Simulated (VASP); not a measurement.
Al2BP3:

```
Al B P
1.0
     3.01312    0.00000    0.00000
     0.00000    3.01312    0.00000
     0.00000    0.00000    8.78285
Al B P
2 1 3
Direct
  0.00000 0.00000 0.31763
  0.00000 0.00000 0.68237
  0.00000 0.00000 0.00000
  0.50000 0.50000 0.12824
  0.50000 0.50000 0.50000
  0.50000 0.50000 0.87176
```

| Quantity | Value |
| --- | --- |
| Program | VASP 6.6.1 |
| Task | relaxation of cell and atoms |
| Functional | PBE |
| Potentials or basis | VASP PAW PBE potentials, release 64 (Al, B, P) |
| Cutoff | 600 eV |
| k mesh | 12 × 12 × 4 |
| Occupations | gaussian, width 0.1 eV |
| Spin | no spin polarisation |

At the start: pressure -0.3 GPa; volume 13.29 Å³/atom.

**Question.** Where does the relaxation end?

**Answer.** Over 25 steps the energy falls by 4.1 meV/atom and the volume is 13.33 Å³/atom (+0.3 %); space group P4/mmm (No. 123, to 0.05 Å).

The path:
```
step  energy change (eV)  largest force (eV/Å)  pressure (GPa)  volume (Å³)
   1              0.0000                0.2757           -0.27        79.74
   2             -0.0056                0.0950            0.34        79.48
   3             -0.0061                0.0620            0.60        79.39
   4             -0.0080                0.0502            0.10        79.92
   5             -0.0082                0.0451           -0.11        80.15
   6             -0.0088                0.0359           -0.15        80.12
   7             -0.0116                0.0133           -0.25        80.06
   8             -0.0158                0.0447           -0.11        79.93
   9             -0.0184                0.1686            0.51        79.64
  10             -0.0180                0.0838            0.11        79.82
  11             -0.0194                0.1239            0.32        79.73
  12             -0.0195                0.1371            0.38        79.71
  13             -0.0196                0.1389            0.39        79.71
  14             -0.0197                0.1447            0.39        79.72
  15             -0.0200                0.1409            0.38        79.74
  16             -0.0206                0.1302            0.30        79.80
  17             -0.0217                0.1094            0.16        79.91
  18             -0.0231                0.0712           -0.11        80.12
  19             -0.0233                0.0276           -0.65        80.56
  20             -0.0236                0.0363           -0.43        80.38
  21             -0.0241                0.0261           -0.28        80.26
  22             -0.0244                0.0286            0.00        80.04
  23             -0.0245                0.0187            0.00        80.02
  24             -0.0245                0.0111            0.01        79.98
  25             -0.0245                0.0086            0.01        79.98
```

Final structure:
```xyz
6
Lattice="2.9694 0.0000 0.0000 0.0000 2.9694 0.0000 0.0000 0.0000 9.0706" Properties=species:S:1:pos:R:3 pbc="T T T"
Al    0.0000    0.0000    2.9405
Al    0.0000    0.0000    6.1302
B     0.0000    0.0000    0.0000
P     1.4847    1.4847    1.1334
P     1.4847    1.4847    4.5353
P     1.4847    1.4847    7.9372
```

The PBE cell relaxation behind this (6 atoms in its input) took 7.5 min on one MPI rank of Intel Xeon Platinum 8559C (Emerald Rapids). Launch command: `mpirun -np 1 vasp_std > vasp.out`. The host was shared with other jobs.

Follow-up:

The output of the VASP run above holds a warning:

```
Your highest band is occupied at some k-points! Unless you are
performing a calculation for an insulator or semiconductor, without
unoccupied bands, you have included TOO FEW BANDS!! Please increase
the parameter NBANDS in file INCAR to ensure that the highest band
is unoccupied at all k-points. It is always recommended to include
a few unoccupied bands to accelerate the convergence of
molecular-dynamics runs (even for insulators or semiconductors),
since the presence of unoccupied bands improves wavefunction
prediction and helps to suppress 'band-crossings'.
```

With 16 bands the highest one wasn't always empty. A run without an empty band can't tell whether further states should be occupied, and if they should, its results are off.

The run was repeated with this line in the INCAR, and nothing else changed:

```
NBANDS = 23
```

The warning no longer appears.

|  | first run | second run |
| --- | --- | --- |
| relaxed volume per atom (Å³) | 13.33 | 13.33 |
| relaxed length of the first cell vector (Å) | 2.969 | 2.969 |
| relaxed length of the third cell vector (Å) | 9.071 | 9.071 |

Here the values hardly move, which could only be known by checking.

Both runs used VASP 6.6.1, the later one in a build with local bug fixes. The second took 21 min on one core of an Intel Xeon Platinum 8375C, on a shared host.
